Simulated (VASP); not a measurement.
# HfIn2Se5 (P1) in VASP: relaxation of cell and atoms with PBE

Aim: the relaxation of cell and atoms of HfIn2Se5 with PBE.

Everything below comes from runs of VASP 6.6.1. Logs are shortened: lines on timing, memory, paths and dates and some standing lists are left out, and cuts for length are marked.

## (1) The structure

The typed cell holds 8 atoms: a = 3.915 Å, b = 3.840 Å, c = 18.469 Å, α = 91.36°, β = 89.18°, γ = 120.72°.

The cell was built by a generator and needn't be a form met in nature.

## (2) Relaxation of cell and atoms, PBE

Contents of INCAR:

```
SYSTEM = HfIn2Se5
PREC = Normal
ENCUT = 520
EDIFF = 1E-5
ISMEAR = 0
SIGMA = 0.15
LREAL = Auto
LASPH = .TRUE.
NELM = 80
ALGO = Fast
ISIF = 3
LWAVE = .FALSE.
LCHARG = .FALSE.
GGA = PE
IBRION = 2
NSW = 110
EDIFFG = -0.03
ISYM = 0
KPAR = 4
```

Contents of KPOINTS:

```
Automatic mesh
0
G
  7 7 2
  0 0 0
```

Contents of POSCAR:

```
HfIn2Se5
1.0
    3.9152631600     -0.0022579500      0.0286853900
   -1.9595875200      3.3022996600     -0.0473479600
    0.1283375800     -0.1705083100     18.4677784800
Hf In Se
1 2 5
Direct
    0.9696627600      0.9619000700      0.0003858300
    0.3612012900      0.7296823600      0.3863088200
    0.7054656700      0.3855165500      0.6020423300
    0.6461006500      0.3348562200      0.9200442600
    0.3332680500      0.6477953300      0.0814921100
    0.6799491000      0.3126799700      0.3215144800
    0.3461969600      0.6989658500      0.6901877300
    0.0079674200      0.9795616900      0.4932048800
```

Potentials or basis: VASP PAW PBE potentials, release 64 (Hf_pv, In_d, Se).

Launch:

```sh
$ cat potpaw_PBE.64/Hf_pv/POTCAR potpaw_PBE.64/In_d/POTCAR potpaw_PBE.64/Se/POTCAR > POTCAR
$ mpirun -np 4 vasp_std > vasp.out
```

OUTCAR:

```text
SYSTEM = HfIn2Se5
   PREC = Normal
   ENCUT = 520
   EDIFF = 1E-5
   ISMEAR = 0
   LREAL = Auto
   LASPH = .TRUE.
   NELM = 80
   ISIF = 3
   GGA = PE
   IBRION = 2
   NSW = 110
   EDIFFG = -0.03
   ISYM = 0

 ion  position               nearest neighbor table
   1  0.970  0.962  0.000-   4 2.52   5 2.61   5 2.69   4 2.72   5 2.76   4 2.80
   2  0.361  0.730  0.386-   6 2.29   6 2.60   6 2.73   8 2.81   8 2.97   8 3.20
   3  0.705  0.386  0.602-   7 2.71   7 2.77   7 2.82   8 2.84   8 3.09   8 3.10
   4  0.646  0.335  0.920-   1 2.52   1 2.72   1 2.80
   5  0.333  0.648  0.081-   1 2.61   1 2.69   1 2.76
   6  0.680  0.313  0.322-   2 2.29   2 2.60   2 2.73
   7  0.346  0.699  0.690-   3 2.71   3 2.77   3 2.82
   8  0.008  0.980  0.493-   2 2.81   3 2.84   2 2.97   3 3.09   3 3.10   2 3.20

IMPORTANT INFORMATION: All symmetrisations will be switched off!
NOSYMM: (Re-)initialisation of all symmetry stuff for point group C_1.

----------------------------------------------------------------------------------------

                                     Primitive cell

  volume of cell :     238.6609

  direct lattice vectors                    reciprocal lattice vectors
     3.915263160 -0.002257950  0.028685390     0.255500860  0.151609047 -0.000375777
    -1.959587520  3.302299660 -0.047347960     0.000154228  0.302950886  0.002795997
     0.128337580 -0.170508310 18.467778480    -0.000396466  0.000541221  0.054156117

  length of vectors
     3.915368892  3.840235425 18.469011495     0.297096169  0.302963828  0.054160272

  position of ions in fractional coordinates (direct lattice)
     0.969662760  0.961900070  0.000385830
     0.361201290  0.729682360  0.386308820
     0.705465670  0.385516550  0.602042330
     0.646100650  0.334856220  0.920044260
     0.333268050  0.647795330  0.081492110
     0.679949100  0.312679970  0.321514480
     0.346196960  0.698965850  0.690187730
     0.007967420  0.979561690  0.493204880

  ion indices of the primitive-cell ions
   primitive index   ion index
                 1           1
                 2           2
                 3           3
                 4           4
                 5           5
                 6           6
                 7           7
                 8           8

----------------------------------------------------------------------------------------

 KPOINTS: Automatic mesh

Automatic generation of k-mesh.
 Grid dimensions read from file:
 generate k-points for:    7    7    2

 Generating k-lattice:

  Cartesian coordinates                     Fractional coordinates (reciprocal lattice)
     0.036500123  0.021658435 -0.000053682     0.142857143  0.000000000  0.000000000
     0.000022033  0.043278698  0.000399428    -0.000000000  0.142857143  0.000000000
    -0.000198233  0.000270610  0.027078058     0.000000000  0.000000000  0.500000000

  Length of vectors
     0.042442310  0.043280547  0.027080136

  Shift w.r.t. Gamma in fractional coordinates (k-lattice)
     0.000000000  0.000000000  0.000000000

 Subroutine IBZKPT returns following result:
 ===========================================

 Found     50 irreducible k-points:

 Following reciprocal coordinates:
            Coordinates               Weight
  0.000000  0.000000  0.000000      1.000000
  0.142857 -0.000000  0.000000      2.000000
  0.285714 -0.000000  0.000000      2.000000
  0.428571  0.000000  0.000000      2.000000
  0.000000  0.142857 -0.000000      2.000000
  0.142857  0.142857  0.000000      2.000000
[... 16 lines left out ...]
 -0.428571  0.428571 -0.000000      2.000000
 -0.285714  0.428571 -0.000000      2.000000
 [... further k-points ...]
   k-points           NKPTS =     50   k-points in BZ     NKDIM =     50   number of bands    NBANDS=     39
   number of dos      NEDOS =    301   number of ions     NIONS =      8
   total plane-waves  NPLWV =  62208
   dimension x,y,z NGX =    24 NGY =   24 NGZ =  108
   dimension x,y,z NGXF=    48 NGYF=   48 NGZF=  216
   ions per type =               1   2   5
   NGX,Y,Z   is equivalent  to a cutoff of  10.19, 10.39,  9.72 a.u.
   NGXF,Y,Z  is equivalent  to a cutoff of  20.38, 20.78, 19.44 a.u.
 SYSTEM =  HfIn2Se5
   PREC   = normal    normal or accurate (medium, high low for compatibility)
   ISTART =      0    job   : 0-new  1-cont  2-samecut
   ICHARG =      2    charge: 1-file 2-atom 10-const
   ISPIN  =      1    spin polarized calculation?
   LNONCOLLINEAR =      F non collinear calculations
   LSORBIT =      F    spin-orbit coupling
   LASPH  =      T    aspherical Exc in radial PAW
   ENCUT  =  520.0 eV  38.22 Ry    6.18 a.u.   7.28  7.14 34.34*2*pi/ulx,y,z
   NELM   =     80;   NELMIN=  2; NELMDL= -5     # of ELM steps
   EDIFF  = 0.1E-04   stopping-criterion for ELM
   LREAL  =      T    real-space projection
   EDIFFG = -.3E-01   stopping-criterion for IOM
   NSW    =    110    number of steps for IOM
   IBRION =      2    ionic relax: 0-MD 1-quasi-New 2-CG
   NFREE  =      1    steps in history (QN), initial steepest desc. (CG)
   ISIF   =      3    stress and relaxation
   ISYM   =      0    0-nonsym 1-usesym 2-fastsym
   POTIM  = 0.5000    time-step for ionic-motion
   TEBEG  =    0.0;   TEEND  =   0.0 temperature during run
   PSTRESS=    0.0 pullay stress
   NELECT =      66.0000    total number of electrons
   NUPDOWN=      -1.0000    fix difference up-down
   EMIN   =  10.00;   EMAX   =-10.00  energy-range for DOS
   EFERMI =   0.00;   METHOD = LEGACY
   ISMEAR =     0;   SIGMA  =   0.15  broadening in eV -4-tet -1-fermi 0-gaus
   EFERMI_NEDOS =   21; number of points for ismear=-14 and -15
   IALGO  =     68    algorithm
   IMIX   =      4    mixing-type and parameters
     AMIX     =   0.40;   BMIX     =  1.00
     AMIX_MAG =   1.60;   BMIX_MAG =  1.00
  volume/ion in A,a.u.               =      29.83       201.32
  Fermi-wavevector in a.u.,A,eV,Ry     =   1.066586  2.015555 15.478054  1.137605
  Thomas-Fermi vector in A             =   2.202175
   LORBIT       =      0    0 simple, 1 ext, 2 COOP (PROOUT), +10 PAW based schemes
   GGA     = PE    functional components
   LHFCALC =     F    Hartree Fock is set to
   AEXX    =    0.0000 exact exchange contribution
   IVDW    =     0    specifies the selected vdW correction
   LEPSILON=     F    determine dielectric tensor
   LRPA    =     F    only Hartree local field effects (RPA)
 conjugate gradient relaxation of ions
 non-spin polarized calculation
 RMM-DIIS sequential band-by-band and
 Gauss-broadening in eV      SIGMA  =   0.15
  energy-cutoff  :      520.00
  volume of cell :      238.66
 maximum number of plane-waves:      6465
   NGX = 15   NGY = 15   NGZ = 69

--------------------------------------- Ionic step        1  -------------------------------------------

 number of electron      65.9999991 magnetization

 Free energy of the ion-electron system (eV)
  ---------------------------------------------------
  ext. energy  EPLUGINS =         0.00000000
  ---------------------------------------------------
  free energy    TOTEN  =       -37.93972492 eV

  energy without entropy =      -37.92679367  energy(sigma->0) =      -37.93325929

------------------------ aborting loop because EDIFF is reached ----------------------------------------

  FORCE on cell =-STRESS in cart. coord.  units (eV):
  Direction    XX          YY          ZZ          XY          YZ          ZX
  --------------------------------------------------------------------------------------
  -------------------------------------------------------------------------------------
  Total        0.6539690      9.6684114      1.7180047      1.2608711     -1.6452324     -1.2549043
  in kB        4.3902219     64.9059375     11.5333017      8.4644745    -11.0447673     -8.4244180
  external PRESSURE =      26.9431537 kB  Pullay stress =       0.0000000 kB
[... 107 lines left out ...]
  FREE ENERGIE OF THE ION-ELECTRON SYSTEM (eV)
  ---------------------------------------------------
  free  energy   TOTEN  =       -38.6284311033 eV

  energy  without entropy=      -38.6197402616  energy(sigma->0) =      -38.62408568

[... ionic steps 4 to 26 ...]

--------------------------------------- Ionic step       27  -------------------------------------------

 number of electron      65.9999989 magnetization

------------------------ aborting loop because EDIFF is reached ----------------------------------------

  FORCE on cell =-STRESS in cart. coord.  units (eV):
  Direction    XX          YY          ZZ          XY          YZ          ZX
  --------------------------------------------------------------------------------------
  -------------------------------------------------------------------------------------
  Total       -0.0672318     -0.1416124     -0.1497640     -0.0073533     -0.0980146     -0.0198247
  in kB       -0.4436407     -0.9344547     -0.9882442     -0.0485218     -0.6467664     -0.1308165
  external PRESSURE =      -0.7887799 kB  Pullay stress =       0.0000000 kB
[... 69 lines left out ...]
  energy  without entropy=      -38.9234315469  energy(sigma->0) =      -38.92343381

--------------------------------------- Ionic step       29  -------------------------------------------

 number of electron      65.9999988 magnetization

 Free energy of the ion-electron system (eV)
  ---------------------------------------------------
  ext. energy  EPLUGINS =         0.00000000
  ---------------------------------------------------
  free energy    TOTEN  =       -38.92368727 eV

  energy without entropy =      -38.92368293  energy(sigma->0) =      -38.92368510

 E-fermi :   2.5618     XC(G=0):  -8.4940

 val. band max:        2.1548713656   @ k =  -0.0000  -0.0000   0.5000
 cond. band min:       2.9736702010   @ k =  -0.0000   0.4286   0.5000
 fundamental gap:      0.8187988354
 Fermi energy:         2.5617724520

 k-point     1 :       0.0000    0.0000    0.0000
  band No.  band energies     occupation
      1     -29.1744      2.00000
      2     -29.0998      2.00000
      3     -29.0972      2.00000
      4     -12.0022      2.00000
      5     -11.9408      2.00000
      6     -11.9173      2.00000
[... 997 lines left out ...]
     38       5.1561      0.00000
     39       6.5586      0.00000

 [... further k-points ...]

------------------------ aborting loop because EDIFF is reached ----------------------------------------

  FORCE on cell =-STRESS in cart. coord.  units (eV):
  Direction    XX          YY          ZZ          XY          YZ          ZX
  --------------------------------------------------------------------------------------
  -------------------------------------------------------------------------------------
  Total        0.0642617     -0.0342376     -0.0779301     -0.0008371     -0.0880691     -0.0123574
  in kB        0.4244390     -0.2261339     -0.5147163     -0.0055292     -0.5816833     -0.0816185
  external PRESSURE =      -0.1054704 kB  Pullay stress =       0.0000000 kB
[... 23 lines left out ...]
  FREE ENERGIE OF THE ION-ELECTRON SYSTEM (eV)
  ---------------------------------------------------
  free  energy   TOTEN  =       -38.9236872689 eV

  energy  without entropy=      -38.9236829297  energy(sigma->0) =      -38.92368510

 reached required accuracy - stopping structural energy minimisation
```

Wall time 8.4 min (4 MPI ranks of Intel Xeon 6975P-C (Granite Rapids), shared host); peak memory 0.46 GiB.

What came out:

| Item | Value |
| --- | --- |
| Free energy | -38.9237 eV |
| Relaxed volume | 30.32 Å³/atom |
| Relaxed cell | a = 3.911 Å, b = 3.949 Å, c = 18.123 Å, α = 90.72°, β = 89.86°, γ = 119.91° |
| Space group after relaxing (to 0.05 Å) | P1 (No. 1) |
| Energy gained by relaxing | 123.0 meV/atom |
| Ionic steps | 29 |
| Pressure after relaxing | 0.0 GPa |
| Largest force after relaxing | 0.025 eV/Å |
| Band gap on the k mesh | 0.82 eV, indirect (least direct gap 1.17 eV) |

Forces in eV/Å, atoms in the order of the input:
```
Hf  -0.001 -0.005  0.008
In   0.003  0.004  0.000
In  -0.005  0.004  0.001
Se   0.007  0.023  0.000
Se  -0.002 -0.009  0.013
Se  -0.005  0.007 -0.003
Se   0.004  0.000 -0.013
Se  -0.001 -0.024 -0.007
```

Stress tensor (GPa, compression positive):
```
 0.04  0.00 -0.01
 0.00 -0.02 -0.06
-0.01 -0.06 -0.05
```

The path:
```tsv
step	energy change (eV)	largest force (eV/Å)	pressure (GPa)	volume (Å³)
1	0.0000	4.1356	2.69	238.66
2	-0.5751	1.1933	-3.21	256.15
3	-0.6887	1.2412	-1.69	249.73
4	-0.8744	0.5644	0.21	240.80
5	-0.8846	0.4847	0.97	238.12
6	-0.9360	0.2333	0.06	240.74
7	-0.9366	0.2302	-0.01	241.04
8	-0.9504	0.2019	-0.13	241.17
9	-0.9540	0.1843	-0.17	241.26
10	-0.9586	0.1562	0.09	240.03
11	-0.9594	0.1455	0.40	238.74
12	-0.9618	0.1542	0.44	238.84
13	-0.9669	0.1335	0.29	239.15
14	-0.9673	0.2082	0.08	239.75
15	-0.9688	0.1496	0.19	239.46
16	-0.9720	0.1232	0.03	240.22
17	-0.9744	0.1468	-0.34	241.52
18	-0.9765	0.1248	-0.15	241.37
19	-0.9782	0.1024	-0.04	241.17
20	-0.9778	0.1376	0.26	240.78
21	-0.9785	0.0968	0.11	241.02
22	-0.9802	0.0785	0.10	241.25
23	-0.9826	0.0460	0.06	241.94
24	-0.9827	0.0508	0.05	242.08
25	-0.9833	0.0395	-0.02	242.44
26	-0.9834	0.0519	-0.12	242.93
27	-0.9837	0.0356	-0.08	242.80
28	-0.9837	0.0348	-0.05	242.75
29	-0.9840	0.0246	-0.01	242.58
```

Final structure:
```yaml
crystal:
  lattice:
    - [3.91077, -0.00816, 0.00583]
    - [-1.96226, 3.42698, -0.02464]
    - [0.01643, -0.12206, 18.12226]
  atoms:
    - { symbol: Hf, position: [0.98376, 0.98344, 0.00079] }
    - { symbol: In, position: [0.36764, 0.71462, 0.39124] }
    - { symbol: In, position: [0.69211, 0.38282, 0.60622] }
    - { symbol: Se, position: [0.64773, 0.30846, 0.91804] }
    - { symbol: Se, position: [0.31692, 0.65208, 0.08340] }
    - { symbol: Se, position: [0.68941, 0.36236, 0.31490] }
    - { symbol: Se, position: [0.36815, 0.72910, 0.68226] }
    - { symbol: Se, position: [0.98408, 0.91808, 0.49834] }
```

Caveat: spin-orbit coupling is left out, which moves the levels of the heavy elements; an odd mesh through Γ misses points on the zone boundary, where band edges often lie.

A second look at the settings:

There is a warning in the output of the VASP run above:

```
You have a (more or less) 'small supercell' and for smaller cells
it is recommended to use the reciprocal-space projection scheme!
The real-space optimization is not efficient for small cells and it
is also less accurate ...
Therefore, set LREAL=.FALSE. in the INCAR file.
```

LREAL = Auto evaluates the projectors on a real-space grid. That approximation is meant to save time in large cells, and LREAL = .FALSE. avoids its error.

The run was repeated with this line in the INCAR, all else as before:

```
LREAL = .FALSE.
```

The warning no longer appears.

|  | first run | second run |
| --- | --- | --- |
| energy per atom, σ → 0 (eV) | -4.8655 | -4.8650 |
| relaxed volume per atom (Å³) | 30.32 | 30.27 |
| relaxed length of the first cell vector (Å) | 3.911 | 3.912 |
| relaxed length of the second cell vector (Å) | 3.949 | 3.953 |
| relaxed length of the third cell vector (Å) | 18.123 | 18.075 |
| gap on the k mesh (eV) | 0.82 | 0.86 |

Here the values hardly move, which could only be known by checking.

Both runs used VASP 6.6.1, the later one in a build with local bug fixes. The second took 71 min on one core of an Intel Xeon Platinum 8259CL, on a shared host.
